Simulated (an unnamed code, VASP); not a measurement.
# BaNaBiWO6: VASP beside the unnamed code, part 2 of 2

One calculation is typed for both programs; each brings its own data sets. How far apart do they land? The cell is taken from a series of runs on this material, whose earlier steps may have relaxed, scaled, displaced or heated it; both programs get it as it stands.

VASP 6.6.1 and the unnamed code.

So far: Set-up; the unnamed code: G0W0 gap, PBE.

**3. VASP: G0W0 gap, PBE**

Level of this step: G0W0 on PBE, no spin polarisation; plane waves and PAW (Na_sv_GW, Ba_sv_GW, Bi_d_GW, W_sv_GW, O_GW) (VASP).

The same cell, functional and mesh now go to VASP, with its own data sets.

Lines of VASP's logs that name or quote its potential files are left out.

The run reads the wave functions of an earlier VASP run, which isn't shown here.

INCAR reads:

```
SYSTEM = BaNaBiWO6
PREC = Accurate
ENCUT = 440
ISMEAR = 0
SIGMA = 0.01
LREAL = .FALSE.
GGA = PE
NBANDS = 698
LASPH = .TRUE.
ALGO = EVGW0
NELMGW = 1
ENCUTGW = 150
NOMEGA = 64
PRECFOCK = Fast
NBANDSGW = 51
LWAVE = .FALSE.
LCHARG = .FALSE.
```

POSCAR reads:

```
BaNaBiWO6
1.0
    0.0000000000      4.2826078400      4.2826078400
    4.2826078400      0.0000000000      4.2826078400
    4.2826078400      4.2826078400      0.0000000000
Na Ba Bi W O
1 1 1 1 6
Direct
    0.7500000000      0.7500000000      0.7500000000
    0.2500000000      0.2500000000      0.2500000000
    0.0000000000      0.0000000000      0.0000000000
    0.5000000000      0.5000000000      0.5000000000
    0.7261785325      0.2738214675      0.2738214675
    0.2738214675      0.7261785325      0.7261785325
    0.7261785325      0.7261785325      0.2738214675
    0.2738214675      0.2738214675      0.7261785325
    0.2738214675      0.7261785325      0.2738214675
    0.7261785325      0.2738214675      0.7261785325
```

KPOINTS reads:

```
Automatic mesh
0
Gamma
2 2 2
0 0 0
```

Potentials, in the order of the species: Na_sv_GW, Ba_sv_GW, Bi_d_GW, W_sv_GW and O_GW (PBE family, release 64).

Launch:

```
$ export OMP_NUM_THREADS=3
$ mpirun -np 1 vasp_std
```

Numbers of over 12 decimals in the logs are rounded to 6 here.

The program printed:

```text
[banner, memory and clock lines left out]
running    1 mpi-ranks, on    1 nodes
 distrk:  each k-point on    1 cores,    1 groups
 distr:  one band on    1 cores,    1 groups
 Offloading initialized ...    1 GPUs detected
 POSCAR found type information on POSCAR NaBaBiW O
 POSCAR found :  5 types and      10 ions
|                                                                             |
|           W    W    AA    RRRRR   N    N  II  N    N   GGGG   !!!           |
|           W    W   A  A   R    R  NN   N  II  NN   N  G    G  !!!           |
|           W    W  A    A  R    R  N N  N  II  N N  N  G       !!!           |
|           W WW W  AAAAAA  RRRRR   N  N N  II  N  N N  G  GGG   !            |
|           WW  WW  A    A  R   R   N   NN  II  N   NN  G    G                |
|           W    W  A    A  R    R  N    N  II  N    N   GGGG   !!!           |
|                                                                             |
|     The default for ENCUTGWSOFT is different in this version of VASP.       |
|     please manually set ENCUTGWSOFT =150 in the INCAR file.                 |
|                                                                             |

 LDA part: xc-table for (Slater+PW92), standard interpolation
 found WAVECAR, reading the header
 POSCAR, INCAR and KPOINTS ok, starting setup
 FFT: planning ... GRIDC
 FFT: planning ... GRID_SOFT
 FFT: planning ... GRID
 reading WAVECAR
 the WAVECAR file was read successfully
 initial charge from wavefunction

 The Fermi energy was updated, please check that it is located mid-gap
 values below the HOMO (VB) or above the LUMO (CB) will cause erroneous energies
 E-fermi :   4.6436

 calculate exact exchange contribution
 the WAVEDER file was read successfully
|                                                                             |
|           W    W    AA    RRRRR   N    N  II  N    N   GGGG   !!!           |
|           W    W   A  A   R    R  NN   N  II  NN   N  G    G  !!!           |
|           W    W  A    A  R    R  N N  N  II  N N  N  G       !!!           |
|           W WW W  AAAAAA  RRRRR   N  N N  II  N  N N  G  GGG   !            |
|           WW  WW  A    A  R   R   N   NN  II  N   NN  G    G                |
|           W    W  A    A  R    R  N    N  II  N    N   GGGG   !!!           |
|                                                                             |
|     Automatic setting of frequency mesh for GW failed. Frequency mesh       |
|     properly not suitable for determining QP energies. Consider             |
|     increasing number of kpoints.                                           |
|                                                                             |

energies w=
    0.000    0.000    1.634    0.000    3.265    0.000    4.889    0.000
    6.503    0.000    8.104    0.000    9.690    0.000   11.259    0.000
   12.809    0.000   14.339    0.000   15.849    0.000   17.339    0.000
   18.809    0.000   20.260    0.000   21.692    0.000   23.108    0.000
   24.508    0.000   25.896    0.000   27.272    0.000   28.639    0.000
   29.999    0.000   31.355    0.000   32.709    0.000   34.065    0.000
   35.425    0.000   36.793    0.000   38.171    0.000   39.564    0.000
   40.975    0.000   42.407    0.000   43.866    0.000   45.356    0.000
   46.883    0.000   48.451    0.000   50.066    0.000   51.736    0.000
   53.469    0.000   55.272    0.000   57.155    0.000   59.129    0.000
   61.207    0.000   63.401    0.000   65.729    0.000   68.209    0.000
   70.865    0.000   73.720    0.000   76.808    0.000   80.163    0.000
   83.832    0.000   87.867    0.000   92.335    0.000   97.319    0.000
  102.923    0.000  109.277    0.000  116.553    0.000  124.975    0.000
  134.843    0.000  146.571    0.000  160.743    0.000  178.207    0.000
  200.253    0.000  228.933    0.000  267.729    0.000  323.059    0.000
 responsefunction array rank=     652
 LDA part: xc-table for (Slater+PW92), standard interpolation

 allocating  64 responsefunctions rank=   652
 shmem allocating  64 responsefunctions rank=   652
 response function shared by NCSHMEM nodes    1
 Doing            64  frequencies on each core in blocks of            64
NQ=   1    0.0000    0.0000    0.0000,
|.........|.........|.........|.........|.........|.........|.........|.........
 performed        664000 updates of chi_q(r,r)
 total number of BLAS operations       2210.68 Gflops
NQ=   2    0.5000    0.0000    0.0000,
|.........|.........|.........|.........|.........|.........|.........|.........
 performed       1684000 updates of chi_q(r,r)
 total number of BLAS operations       5680.24 Gflops
NQ=   3    0.5000    0.5000    0.0000,
|.........|.........|.........|.........|.........|.........|.........|.........
 performed       2633000 updates of chi_q(r,r)
 total number of BLAS operations       8907.67 Gflops
 resolving degeneracies of screened two electron integrals

 calculate QP shifts <psi_nk| G(iteration)W_0 |psi_nk>: iteration 1
 entering main loop
```

From OUTCAR (step 3):

```text
ion  position               nearest neighbor table
   1  0.750  0.750  0.750-
   2  0.250  0.250  0.250-
   3  0.000  0.000  0.000-   5 2.35   6 2.35   7 2.35   8 2.35   9 2.35  10 2.35
   4  0.500  0.500  0.500-   5 1.94   6 1.94   7 1.94   8 1.94   9 1.94  10 1.94
   5  0.726  0.274  0.274-   4 1.94   3 2.35
   6  0.274  0.726  0.726-   4 1.94   3 2.35
   7  0.726  0.726  0.274-   4 1.94   3 2.35
   8  0.274  0.274  0.726-   4 1.94   3 2.35
   9  0.274  0.726  0.274-   4 1.94   3 2.35
  10  0.726  0.274  0.726-   4 1.94   3 2.35

  LATTYP: Found a face centered cubic cell.
 ALAT       =     8.5652156800

 Subroutine GETGRP returns: Found 24 space group operations
 (whereof 24 operations were pure point group operations)

The static configuration has the point symmetry T_d .

 Found      3 irreducible k-points:

   k-points           NKPTS =      3   k-points in BZ     NKDIM =      8   number of bands    NBANDS=    698

   dimension x,y,z NGX =    42 NGY =   42 NGZ =   42
   dimension x,y,z NGXF=    84 NGYF=   84 NGZF=   84

   ENCUT  =  440.0 eV  32.34 Ry    5.69 a.u.  10.36 10.36 10.36*2*pi/ulx,y,z

   NELECT =      86.0000    total number of electrons

  energy-cutoff  :      440.00
  volume of cell :      157.09
      direct lattice vectors                 reciprocal lattice vectors
     0.000000000  4.282607840  4.282607840    -0.116751292  0.116751292  0.116751292
     4.282607840  0.000000000  4.282607840     0.116751292 -0.116751292  0.116751292
     4.282607840  4.282607840  0.000000000     0.116751292  0.116751292 -0.116751292

 k-points in reciprocal lattice and weights: Automatic mesh
   0.00000000  0.00000000  0.00000000       0.125
   0.50000000  0.00000000  0.00000000       0.500
   0.50000000  0.50000000  0.00000000       0.375

 E-fermi :   4.6436

 QP shifts <psi_nk| G(iteration)W_0 |psi_nk>: iteration 1
 for sc-GW calculations column KS-energies equals QP-energies in previous step
 and V_xc(KS)=  KS-energies - (<T + V_ion + V_H > + <T+V_H+V_ion>^1  + <V_x>^1)
 k-point   1 :       0.0000    0.0000    0.0000
  band No.  KS-energies  QP-energies   sigma(KS)   V_xc(KS)     V^pw_x(r,r')   Z            occupation Imag(sigma)
    ...
     40       1.9852       1.1735     -19.8700     -18.7994     -23.9631       0.7582       2.0000       0.7942
     41       2.8393       2.1120     -20.4681     -19.4993     -24.7221       0.7508       2.0000       0.7749
     42       2.8393       2.1120     -20.4681     -19.4993     -24.7221       0.7508       2.0000       0.7749
     43       2.8393       2.1120     -20.4681     -19.4993     -24.7221       0.7508       2.0000       0.7749
     44       6.0796       7.0356     -14.8893     -16.0927     -10.9356       0.7944       0.0000      -0.5618
     45       6.0796       7.0356     -14.8893     -16.0927     -10.9356       0.7944       0.0000      -0.5618
     46       6.0796       7.0356     -14.8893     -16.0927     -10.9356       0.7944       0.0000      -0.5618
     47       7.4944       8.0554      -7.5290      -8.1869      -3.8722       0.8527       0.0000      -0.4766
    ...

 k-point   2 :       0.5000    0.0000    0.0000
  band No.  KS-energies  QP-energies   sigma(KS)   V_xc(KS)     V^pw_x(r,r')   Z            occupation Imag(sigma)
    ...
     40       2.3311       1.5270     -19.7100     -18.6462     -23.8396       0.7559       2.0000       0.7907
     41       2.3311       1.5270     -19.7100     -18.6462     -23.8396       0.7559       2.0000       0.7907
     42       2.5892       1.8055     -20.1079     -19.0670     -24.3909       0.7529       2.0000       0.7997
     43       3.6569       3.1437     -20.5157     -19.8581     -23.2745       0.7804       2.0000       0.5329
     44       5.6303       6.4748     -13.6334     -14.6810      -9.8117       0.8061       0.0000      -0.5114
     45       6.1457       7.0927     -14.7213     -15.9100     -10.9050       0.7967       0.0000      -0.5386
     46       6.1457       7.0927     -14.7213     -15.9100     -10.9050       0.7967       0.0000      -0.5386
     47       7.6219       8.6585     -14.3067     -15.5891     -10.5545       0.8083       0.0000      -0.5454
    ...

 k-point   3 :       0.5000    0.5000    0.0000
  band No.  KS-energies  QP-energies   sigma(KS)   V_xc(KS)     V^pw_x(r,r')   Z            occupation Imag(sigma)
    ...
     40       1.7987       0.9582     -19.5300     -18.4221     -23.6521       0.7586       2.0000       0.8163
     41       2.1821       1.3139     -19.5099     -18.3595     -23.7501       0.7547       2.0000       0.8216
     42       2.1821       1.3139     -19.5099     -18.3595     -23.7501       0.7547       2.0000       0.8216
     43       2.8169       2.0844     -20.4148     -19.4398     -24.6580       0.7512       2.0000       0.7749
     44       5.8567       6.7775     -14.1084     -15.2581      -9.9633       0.8009       0.0000      -0.5694
     45       6.7901       7.9331     -16.5984     -18.0640     -12.6066       0.7799       0.0000      -0.6247
     46       6.7901       7.9331     -16.5984     -18.0640     -12.6066       0.7799       0.0000      -0.6247
     47       8.3999       9.4262     -13.2323     -14.5004      -9.9130       0.8093       0.0000      -0.5173
    ...
```

**4. Differences**

Known differences besides the potentials themselves: fixed occupations in the unnamed code, narrow Gaussian smearing in VASP; the data sets hold 84 valence electrons in the unnamed code (on its PAW soft_1 files) and 86 in VASP; the cutoff is 420 eV in the unnamed code and 440 eV in VASP; the unnamed code integrates over frequency by contour deformation, VASP on a grid of NOMEGA points; the unnamed code's G0W0 levels solve the quasiparticle equation, VASP's are linearised. Total energies have different zeros and are not compared.

The two programs side by side:

| quantity | unnamed code | VASP | difference |
| --- | --- | --- | --- |
| G0W0 gap on the mesh (eV) | 2.79 | 3.33 | -0.55 |
| Kohn-Sham gap under it (eV) | 1.98 | 1.97 | +0.01 |

VASP's log warns that its frequency grid doesn't suit quasiparticle energies on this mesh.

**5. Summary of results**

| Quantity | Value |
| --- | --- |
| difference in G0W0 gap on the mesh (G0W0 gap, PBE) | -0.55 eV |

What this shows: The difference in G0W0 gap on the mesh is -0.55 eV (G0W0 gap, PBE). The data sets hold unlike numbers of valence electrons (84 in the unnamed code and 86 in VASP), so part of the differences may come from the potentials. What causes the difference of the G0W0 gap, PBE pair stays open here. Such differences can come from data sets, numerical settings and the points named under the comparisons, not from the functional's error against experiment.

**A fault in the set-up: too few frequencies**

Before these numbers are used, one warning in the log of VASP's run of step 3 needs an answer:

```text
 -----------------------------------------------------------------------------
|                                                                             |
|           W    W    AA    RRRRR   N    N  II  N    N   GGGG   !!!           |
|           W    W   A  A   R    R  NN   N  II  NN   N  G    G  !!!           |
|           W    W  A    A  R    R  N N  N  II  N N  N  G       !!!           |
|           W WW W  AAAAAA  RRRRR   N  N N  II  N  N N  G  GGG   !            |
|           WW  WW  A    A  R   R   N   NN  II  N   NN  G    G                |
|           W    W  A    A  R    R  N    N  II  N    N   GGGG   !!!           |
|                                                                             |
|     Automatic setting of frequency mesh for GW failed. Frequency mesh       |
|     properly not suitable for determining QP energies. Consider             |
|     increasing number of kpoints.                                           |
|                                                                             |
 -----------------------------------------------------------------------------
```

With NOMEGA = 64 and the range left to VASP, the grid reaches 323 eV, and near 10 eV its points lie 1.57 eV apart. Its first step, 1.63 eV, is too large beside a starting gap of 1.97 eV. The warning suggests more k points, but the grid itself can be refined on the same mesh. Unless CSHIFT is set, fewer frequencies also mean a wider broadening of the response, and a wide broadening shifts the quasiparticle levels.

The rerun takes more frequencies, sets the end of the grid's dense part (OMEGAMAX), and fixes CSHIFT so that grid and broadening can be tested one at a time. After a fresh ground state and empty bands, the GW step runs with these changes:

```diff
-NBANDS = 698
+NBANDS = 700
-NOMEGA = 64
+NOMEGA = 384
+MAXMEM = 1400
+OMEGAMAX = 30
+CSHIFT = 0.2
```

MAXMEM only caps each rank's memory. NBANDS is rounded up to a multiple of the ranks. Started by `mpirun -np 28 vasp_std`, it gives these band edges in OUTCAR:

```text
 k-point   2 :       0.5000    0.0000    0.0000
  band No.  KS-energies  QP-energies   sigma(KS)   V_xc(KS)     V^pw_x(r,r')   Z            occupation Imag(sigma)
    ...
     43       3.6569       3.4256     -20.1724     -19.8581     -23.2745       0.7360       2.0000       0.0414
     44       5.6303       6.1651     -13.9781     -14.6809      -9.8116       0.7610       0.0000      -0.0501
```

The series that tests it:

| run | NOMEGA | OMEGAMAX (eV) | CSHIFT (eV) | spacing near 10 eV (eV) | grid warning | gap (eV) |
| --- | --- | --- | --- | --- | --- | --- |
| first run | 64 | default | default | 1.57 | yes | 3.331 |
| the same again | 64 | default | default | 1.57 | yes | 3.331 |
| test | 192 | 30 | 0.4 | 0.30 | no | 2.757 |
| test | 192 | 30 | 0.2 | 0.30 | no | 2.743 |
| rerun | 384 | 30 | 0.2 | 0.15 | no | 2.739 |

Doubling the grid from 192 to 384 points moves the gap by 4 meV, and the warning is gone. Halving the broadening from 0.4 to 0.2 eV moves it by 14 meV. So the frequency integration is now good to about 0.02 eV. The first run was on 1 × NVIDIA H100 80GB HBM3 (shared with other runs) with 1 MPI rank × 3 threads of AMD EPYC 7R13 (Zen 3), shared host. The new runs used another build of VASP 6.6.1, on 28 MPI ranks of AMD EPYC (Zen 5) in a virtual machine, shared host.

The quasiparticle gap on this mesh is 2.74 eV, not 3.33 eV: the first grid put it 0.59 eV (22 %) too high. The GW correction to the starting gap is +0.77 eV in place of +1.36 eV. Any other number that rests on VASP's first quasiparticle levels is still that of the coarse grid. Convergence in the bands, the response cutoff and the k mesh is a separate matter, which this test doesn't settle.

Beside the unnamed code, whose run is unchanged:

| quantity (eV) | unnamed code | VASP, first | VASP, rerun | difference, first | difference, rerun |
| --- | --- | --- | --- | --- | --- |
| G0W0 gap | 2.79 | 3.33 | 2.74 | -0.55 | +0.05 |

The two programs' G0W0 gaps were 0.55 eV apart, and now are 0.05 eV apart. Most of the first difference came from VASP's frequency grid.

[Lines on the potential files, build, host, timing and source positions are cut from VASP's logs without a mark.]

[Logs are printed without paths, hosts, clocks, repeated set-up lines and the standing remarks that a program may print on its own settings, such as how far it seeks lower states.]

[Hosts, paths, dates, database ids (printed as entryN), source tags and the programs' standing remarks are cut or masked in the printed files.]
